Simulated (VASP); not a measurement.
Crystal: Co.

```
Co
1.0
     2.50188    0.00000    0.00000
    -1.25094    2.16670    0.00000
     0.00000    0.00000    8.17115
Co
4
Direct
  0.00000 0.00000 0.00000
  0.00000 0.00000 0.50000
  0.33333 0.66667 0.25000
  0.66667 0.33333 0.75000
```

- Program: VASP 6.6.1
- Task: relaxation of cell and atoms
- Functional: PBE
- Potentials or basis: VASP PAW PBE potentials, release 64 (Co)
- Cutoff: 600 eV
- k mesh: 14 × 14 × 4
- Occupations: fermi-dirac, width 0.1 eV
- Spin: no spin polarisation

At the start: pressure -14.9 GPa; volume 11.07 Å³/atom.

Where does the relaxation end?

Over 5 steps the energy falls by 38.0 meV/atom and the volume is 10.31 Å³/atom (-6.9 %); space group P6_3/mmc (No. 194, to 0.05 Å).

The path:
```
step  energy change (eV)  largest force (eV/Å)  pressure (GPa)  volume (Å³)
   1              0.0000                0.0000          -14.87        44.29
   2              0.0761                0.0000           24.53        38.03
   3             -0.1518                0.0000           -0.30        41.30
   4             -0.1519                0.0000            0.14        41.24
   5             -0.1520                0.0000            0.07        41.24
```

Final structure:
```yaml
crystal:
  lattice:
    - [2.44582, 0.00000, 0.00000]
    - [-1.22291, 2.11814, 0.00000]
    - [0.00000, 0.00000, 7.96078]
  atoms:
    - { symbol: Co, position: [0.00000, 0.00000, 0.00000] }
    - { symbol: Co, position: [0.00000, 0.00000, 0.50000] }
    - { symbol: Co, position: [0.33333, 0.66667, 0.25000] }
    - { symbol: Co, position: [0.66667, 0.33333, 0.75000] }
```

Caveat: the run has no spin polarisation.

Time and hardware: the PBE cell relaxation behind this (4 atoms in its input) took 7.6 min on one MPI rank of AMD EPYC 7R13. Command: `mpirun -np 1 vasp_std > vasp.out`. The host was shared with other jobs.

A closer look at the VASP input:

The output of the VASP run above holds a warning:

```
Your highest band is occupied at some k-points! Unless you are
performing a calculation for an insulator or semiconductor, without
unoccupied bands, you have included TOO FEW BANDS!! Please increase
the parameter NBANDS in file INCAR to ensure that the highest band
is unoccupied at all k-points. It is always recommended to include
a few unoccupied bands to accelerate the convergence of
molecular-dynamics runs (even for insulators or semiconductors),
since the presence of unoccupied bands improves wavefunction
prediction and helps to suppress 'band-crossings'.
```

With 22 bands the highest one wasn't always empty. A run without an empty band can't tell whether further states should be occupied, and if they should, its results are off.

So the calculation was run again with this line in the INCAR, all else as before:

```
NBANDS = 31
```

The warning no longer appears.

|  | first run | second run |
| --- | --- | --- |
| relaxed volume per atom (Å³) | 10.31 | 10.31 |
| relaxed length of the first cell vector (Å) | 2.446 | 2.446 |
| relaxed length of the third cell vector (Å) | 7.961 | 7.961 |

Here the values hardly move, which could only be known by checking.

Both runs used VASP 6.6.1, the later one in a build with local bug fixes. The second took 161 s on one core of an Intel Xeon 6975P-C, on a shared host.
